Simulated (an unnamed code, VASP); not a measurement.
# Cross-check of GeF2 between VASP and the unnamed code, part 2 of 2

One calculation is typed for both programs; each brings its own data sets. How far apart do they land? The cell is taken from a series of runs on this material, whose earlier steps may have relaxed, scaled, displaced or heated it; both programs get it as it stands. Other levels of theory on this material are compared in a session of their own.

VASP 6.6.1 and the unnamed code.

So far: The structure; VASP: zone-centre phonons, PBE.

### 3. The unnamed code: zone-centre phonons, PBE

Level of this step: the unnamed code beside VASP: Kohn-Sham DFT, plane waves, PBE (unnamed code).

The unnamed code runs on its PAW soft_1 files.

The same cell, functional and mesh now go to the unnamed code, which takes its cutoff from its data sets.

File input.yaml:

```yaml
crystal:
  lattice:
    - [3.4853858622, 0.0, 0.0]
    - [-1.7426929311, 3.0184326986, 0.0]
    - [0.0, 0.0, 27.6]
  atoms:
    - { symbol: Ge, position: [0.0, 0.0, 0.3623188406] }
    - { symbol: F, position: [0.3333333333, 0.6666666667, 0.4004914488] }
    - { symbol: F, position: [0.6666666667, 0.3333333333, 0.3241462324] }
  periodic: [true, true, false]
kpoints:
  mp_grid: { grid: [9, 9, 1] }
hamiltonian:
  xc: pbe
  pseudopotentials: { kind: paw, paw: { folder: soft_1 } }
scf:
  occupations: { method: fixed }
output:
  eigenvalues: true
phonons:
  method: dfpt
```

The run is started by

```sh
$ dft run input.yaml --threads 4 --pin off --max-ram 16384MiB --backend cpu --events-out ev --progress --plain --runs-dir out
```

Numbers of over 12 decimals in the logs are rounded to 6 here.

The program printed:

```text
Warning: crystal.symmetry: narrowed to the stabiliser of the run's FFT grids — unitary ops 12 → 6. A phonons.method: dfpt run fills in the rows of the dynamical matrix that it does not solve by its symmetry operations, which is exact only for operations that map its FFT grids onto themselves: filled in by any other, the frequencies could depend on the order in which like atoms are typed, or, by more than the grids' own error, on where the crystal sits among the grids' points. Excluded: 6 operations. The run can therefore solve more perturbations, solve them on more k-points, or both, and cost more. [rest of the remark cut]
Engine: dft, aarch64-unknown-linux-gnu
Pseudopotentials: kind: paw
Pseudopotential: Ge, paw, valence charge 14, recommended cutoff 420 eV (normal), soft_1/Ge.paw
Pseudopotential: F, paw, valence charge 7, recommended cutoff 420 eV (normal), soft_1/F.paw
Functional definition: PBE
  parameter kappa = 0.804
  parameter beta = 0.066725
  exchange = pbe_x(kappa = kappa, mu = beta*pi^2/3)
  correlation = pbe_c(beta = beta)
Crystal: 3 atoms, lattice volume = 290.363 Å³
Basis set: ecut = 420 eV, 5703 PW (Γ), exchange–correlation on 48×48×384 points (8 copies of the dense FFT grid, shifted against one another)
Bands: 18, of which v1, the nominal top of the filled ones, is band 14 counted from 1 (13 counted from 0)
Symmetry: 12 space group operations
k-points: 25 of 81 (irreducible under 2 space group operations, time reversal used)
Non-local potential: Ge, projectors of the file, l = 0: 2, l = 1: 2, l = 2: 3, l = 3: 1
Non-local potential: F, projectors of the file, l = 0: 2, l = 1: 2, l = 2: 1
PAW form: soft (Blöchl's): semilocal exchange-correlation on the pseudo side does not see the compensation charge
PAW one-centre angular grid: Ge, 590 points (default); XC on 64 Gauss nodes
PAW one-centre angular grid: F, 110 points (default); XC on 64 Gauss nodes
Initial density: superposition of atomic densities (neutral atoms: chi_scale 0, normalization atom)
Initial wavefunctions: pseudopotential atomic-orbital guess
Functional: x = pbe(κ = 0.804, μ = 0.219515), c = pbe(β = 0.066725)
SCF iter   1: F=—  HF=-5913.348565 eV  |F-HF|=—  |Δ(HF+E_count)|=         —  Δρ=4.45e-2  dr2=5.71e0  ethr=3.10e-3  ⟨swp⟩=4.8  Hψ=1923  notcnv=0  defer=49
preconditioner: auto → none  [insulator: Δε(μ)=3.687 eV  Ē_g=20.304 eV  n_scr=16 (ndim 8)  ℏωp=11.5 eV  f_vac=0.814  ε∞_Penn≈1.3]
SCF iter   2: F=—  HF=-5912.276514 eV  |F-HF|=—  |Δ(HF+E_count)|=    1.07e0  Δρ=3.85e-2  dr2=2.26e0  ethr=3.10e-3  ⟨swp⟩=4.0  Hψ=1200  notcnv=0  defer=46
SCF iter   3: F=—  HF=-5911.708324 eV  |F-HF|=—  |Δ(HF+E_count)|=   5.68e-1  Δρ=5.77e-3  dr2=8.74e-2  ethr=3.10e-3  ⟨swp⟩=2.8  Hψ=1017  notcnv=0  defer=47
SCF iter   4: F=—  HF=-5911.699749 eV  |F-HF|=—  |Δ(HF+E_count)|=   8.57e-3  Δρ=3.15e-3  dr2=2.42e-2  ethr=3.12e-4  ⟨swp⟩=4.2  Hψ=1104  notcnv=0  defer=48
SCF iter   5: F=—  HF=-5911.693479 eV  |F-HF|=—  |Δ(HF+E_count)|=   6.27e-3  Δρ=7.27e-4  dr2=1.12e-3  ethr=8.63e-5  ⟨swp⟩=2.4  Hψ=690  notcnv=0  defer=49
SCF iter   6: F=—  HF=-5911.693331 eV  |F-HF|=—  |Δ(HF+E_count)|=   1.48e-4  Δρ=2.54e-4  dr2=1.50e-4  ethr=4.01e-6  ⟨swp⟩=3.0  Hψ=849  notcnv=0  defer=49
SCF iter   7: F=—  HF=-5911.693297 eV  |F-HF|=—  |Δ(HF+E_count)|=   3.45e-5  Δρ=7.16e-5  dr2=1.45e-5  ethr=5.34e-7  ⟨swp⟩=3.0  Hψ=760  notcnv=0  defer=45
SCF iter   8: F=—  HF=-5911.693296 eV  |F-HF|=—  |Δ(HF+E_count)|=   1.24e-6  Δρ=6.52e-6  dr2=1.15e-7  ethr=5.16e-8  ⟨swp⟩=2.4  Hψ=708  notcnv=0  defer=43
SCF iter   9: F=—  HF=-5911.693350 eV  |F-HF|=—  |Δ(HF+E_count)|=   5.46e-5  Δρ=1.90e-6  dr2=4.74e-9  ethr=4.11e-10  ⟨swp⟩=2.8  Hψ=920  notcnv=0  defer=43
SCF iter  10: F=—  HF=-5911.693350 eV  |F-HF|=—  |Δ(HF+E_count)|=  4.87e-10  Δρ=3.60e-7  dr2=1.62e-10  ethr=1.69e-11  ⟨swp⟩=3.0  Hψ=928  notcnv=0  defer=43
SCF iter  11: F=-5911.693350 eV  HF=-5911.693350 eV  |F-HF|=3.37e-11  |Δ(HF+E_count)|=  2.16e-10  Δρ=5.33e-8  dr2=3.92e-12  ethr=1.00e-12  ⟨swp⟩=17.2  Hψ=3792  notcnv=0
SCF 1 converged in 11 iterations: F = -5911.693350 eV  dr2 = 3.92e-12
  greatest PAW one-centre occupation: 0.999 electrons in one spin orbital (limit 2), on the Ge atom at site 0 (counted from 0), in its partial waves of l = 2
DFPT response loops at Γ: preconditioner auto → none (the input reference at scf.mixing.eps_inf says where Resta's filter doesn't serve); β = 0.50; Broyden in place of MSR1
SCF converged after 11 iterations
Free energy (F): -5911.693350 eV
Harris-Foulkes:  -5911.693350 eV  (|F-HF|=3.37e-11)
Internal energy: -5911.693350 eV  (E = F + TS)
E sigma→0 (E₀):  -5911.693350 eV
Fermi energy:    -6.934749 eV
--- Per-component energies (eV) ---
  E_band       = -574.107083
  E_kinetic    = 483.568918
  E_local      = -43129.373967  (includes V_loc(G=0)·N_el)
  E_nonlocal   = 382.880277
  E_hartree    = 21183.433609
  E_xc         = -226.067926
  E_vxc        = -262.345410  (∫ρ·V_xc dr)
  E_paw        = -2410.975084  (= ΣΔE_a)
  E_vpaw       = -415.705575  (= ΣTr[D̂ρ^β])
  E_aug_tail   = 0.001431  (compensation charges beyond the density's cutoff)
  E_ewald      = 17804.839391
  E_smearing   = -0.000000  (= −TS)
  E_closure    = -0.000000  (closes the sum)
  Σ components = -5911.693350   (vs F -5911.693350, Δ=0.00e0)
--- Band table (eV; the first three rows and the last of 25) ---
  k-point 0: bands = [... 10 lower, -10.4497, -10.4497, -9.8978, -8.8231, -4.2804, -0.3853, -0.3291, -0.3291]
  k-point 1: bands = [... 10 lower, -10.4364, -10.3133, -9.8564, -8.5334, -4.0025, -0.9147 (-0.9147°), -0.2616, -0.0648]
  k-point 2: bands = [... 10 lower, -10.5012, -10.2368, -9.8405, -7.9806, -3.3745, -1.6302, -0.1050, 0.4830]
  k-point 24: bands = [... 10 lower, -10.6939, -10.1687, -9.8590, -7.2693, -2.2139, -2.1035, -0.3549, 1.8996]
  ° read free of the cell's end (the report's vacuum.weakly_bound_levels)
--- Phonons (Γ-DFPT): 6 representative perturbations + reference, on 25 of 81 k-points (Σ response iterations 25) ---
  ASR residual: 6.984e-5 → 0.000e0 eV/Å²; symmetrization residual: 5.908e-6 eV/Å²
  The last average, over the group as it would stand without the narrowing to the FFT grids, took up to 2.448e-6 eV/Å² of the zone centre's force constants
  ASR residual per site (eV/Å²): 6.22e-6 6.63e-5 6.98e-5
  Γ frequencies (cm⁻¹): -142.85 -142.85 0.00 0.00 0.00 209.53 209.53 273.91 315.16
  non-analytic LO–TO correction: not included (Born effective charges unavailable; polar crystals: no LO–TO splitting at Γ)
```

Run time: 22 s. Hardware: 4 threads of Arm Neoverse V1, shared host; peak memory 0.88 GiB.

### 4. Side by side

Known differences besides the potentials themselves: fixed occupations in the unnamed code, narrow Gaussian smearing in VASP; the unnamed code cuts the interaction across the vacuum, VASP repeats the sheet with a dipole correction (LDIPOL); the cutoff is 420 eV in the unnamed code and 600 eV in VASP. Total energies have different zeros and are not compared.

Compared:

| quantity | unnamed code | VASP | difference |
| --- | --- | --- | --- |
| frequency 3 of the sorted lists (cm⁻¹) | 0.0 | -135.3 | +135.3 |

That frequency is where the two lists differ most. Here are all the zone-centre modes by rising frequency (cm⁻¹; imaginary ones negative). Three are rigid translations and should lie at zero:

| program | modes |
| --- | --- |
| unnamed code | -142.8, -142.8, 0.0, 0.0, 0.0, 209.5, 209.5, 273.9, 315.2 |
| VASP | -135.6, -135.3, -135.3, 0.7, 0.7, 210.7, 210.7, 276.4, 391.1 |

Not compared: the zone-centre modes one by one (VASP has an acoustic mode far from zero). Where the cell holds vacuum, a pressure given here is an average over it and none of the material.

### 5. Results

```yaml
difference_in_frequency_3_of_the_sorted_lists_zone_centre_phonons_pbe: 135 cm⁻¹
```

The difference in frequency 3 of the sorted lists is 135 cm⁻¹ (zone-centre phonons, PBE). What causes the difference of the zone-centre phonons, PBE pair stays open here. 6 further pairs of this series are not shown here. Such differences can come from data sets, numerical settings and the points named under the comparisons, not from the functional's error against experiment.

### A fault in the set-up: the dipole correction in a response run

The run discussed here is shown in an earlier part, not in this one.

The input of VASP's phonon run of GeF2 at PBE with 96.79 Å³ of cell an atom combines linear response (IBRION = 8) with the dipole correction (LDIPOL). VASP doesn't warn of that, but in this version the combination can spoil the modes that move atoms along the normal. The modes show it: a free slab can be moved in any direction at no cost, so three of them must be zero, yet only two lie within 10 cm⁻¹ of zero.

The rerun leaves the dipole correction out. Changes to INCAR:

```diff
-LDIPOL = .TRUE.
-IDIPOL = 3
-DIPOL = 0.5 0.5 0.362
-LVHAR = .TRUE.
-KPAR = 2
+KPAR = 4
```

KPAR shares the k points among the ranks. The runs of the test:

| run | LDIPOL |
| --- | --- |
| first run | on |
| rerun | off |
| finite displacements | on |

The modes in cm⁻¹, with imaginary ones negative and each column sorted, so that a row need not be the same vibration throughout:

| no. | first run | rerun | finite displacements | unnamed code, unchanged |
| --- | --- | --- | --- | --- |
| 1 | -135.6 | -135.3 | -134.7 | -142.8 |
| 2 | -135.3 | -135.3 | -134.7 | -142.8 |
| 3 | -135.3 | -0.8 | -0.3 | 0.0 |
| 4 | 0.7 | 0.7 | 1.4 | 0.0 |
| 5 | 0.7 | 0.7 | 1.4 | 0.0 |
| 6 | 210.7 | 210.7 | 211.0 | 209.5 |
| 7 | 210.7 | 210.7 | 211.0 | 209.5 |
| 8 | 276.4 | 275.5 | 275.0 | 273.9 |
| 9 | 391.1 | 311.0 | 315.9 | 315.2 |

Finite displacements (IBRION = 6) are an independent check, and do work with the dipole correction. Row by row, the rerun and that check differ by at most 5.0 cm⁻¹. Differences are taken before rounding. The first run was on 2 MPI ranks of Intel Xeon 6975P-C (Granite Rapids), shared host. The new runs used another build of VASP 6.6.1, on 4 MPI ranks of AMD EPYC (Zen 3) in a virtual machine, shared host.

Row by row, the first run and the rerun differ most at no. 3 (-135.3 against -0.8 cm⁻¹) and no. 9 (391.1 against 311.0 cm⁻¹). Row by row, the rerun and the unnamed code differ most at no. 1 (-135.3 against -142.8 cm⁻¹) and no. 2 (-135.3 against -142.8 cm⁻¹). These values supersede the first ones. Other numbers and conclusions above still rest on the first settings, and may be off too.

[Lines on the potential files, build, host, timing and source positions are cut from VASP's logs without a mark.]

[Logs are printed without paths, hosts, clocks, repeated set-up lines and the standing remarks that a program may print on its own settings, such as how far it seeks lower states.]

[Hosts, paths, dates, database ids (printed as entryN), source tags and the programs' standing remarks are cut or masked in the printed files.]

[VASP runs that did not converge can be left out without a line of their own.]
